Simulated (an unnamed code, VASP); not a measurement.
**Two plane-wave programs on Si4C**

```xyz
5
Lattice="0.0000 3.3064 3.3064 3.3064 0.0000 3.3064 3.3064 3.3064 0.0000" Properties=species:S:1:pos:R:3 pbc="T T T"
Si    2.4694    2.4694    2.4694
Si    4.1434    4.1434    2.4694
Si    4.1434    2.4694    4.1434
Si    2.4694    4.1434    4.1434
C     0.0000    0.0000    0.0000
```

Alike in both runs: task relaxation of cell and atoms; functional PBE; k mesh 4 × 4 × 4; occupations gaussian, width 0.1 eV; no spin polarisation.

```csv
,VASP,unnamed code
version,VASP 6.6.1,unnamed code
potentials or method,"VASP PAW PBE potentials, release 64 (Si, C), cutoff 600 eV","scalar-relativistic, plane waves, PAW"
valence electrons in the cell,20,20
```

```csv
,VASP,unnamed code,unnamed code less VASP
"gap on the k mesh at the Fermi level, each at its own relaxed structure (eV)",none,none,-
relaxed volume (Å³/atom),16.74,16.68,-0.053
relaxed cell length with the largest relative difference (Å),4.910,4.905,-0.0052
```

A gap of «none» marks a metal or a gap that the smearing closes.

The k mesh is coarse, so the values compare programs but aren't converged. Noted on VASP's run: the volume moved by over 15 %; too few bands were computed for a metal, which may touch its energy and stress.

How long it took:

- unnamed code: 11 s of wall time on 1 thread of an AMD EPYC (Zen 3), started by `dft run input.yaml --threads 1 --pin off --max-ram 2560MiB --backend cpu --events-out ev --progress --plain --runs-dir out`.

Each time is that of a single run on a host shared with other jobs, which can slow it. The unnamed code's time covers its whole relaxation, of 5 steps. The unnamed code was a development build.

Refining the calculation:

The output of the VASP run above holds a warning:

```
Your highest band is occupied at some k-points! Unless you are
performing a calculation for an insulator or semiconductor, without
unoccupied bands, you have included TOO FEW BANDS!! Please increase
the parameter NBANDS in file INCAR to ensure that the highest band
is unoccupied at all k-points. It is always recommended to include
a few unoccupied bands to accelerate the convergence of
molecular-dynamics runs (even for insulators or semiconductors),
since the presence of unoccupied bands improves wavefunction
prediction and helps to suppress 'band-crossings'.
```

With 14 bands the highest one wasn't always empty. A run without an empty band can't tell whether further states should be occupied, and if they should, its results are off.

The run was repeated with this line in the INCAR, all else as before:

```
NBANDS = 20
```

The warning no longer appears.

|  | first run | second run |
| --- | --- | --- |
| relaxed volume per atom (Å³) | 16.74 | 16.74 |
| relaxed length of the first cell vector (Å) | 4.910 | 4.910 |

Here the values hardly move, which could only be known by checking.

Both runs used VASP 6.6.1, the later one in a build with local bug fixes.
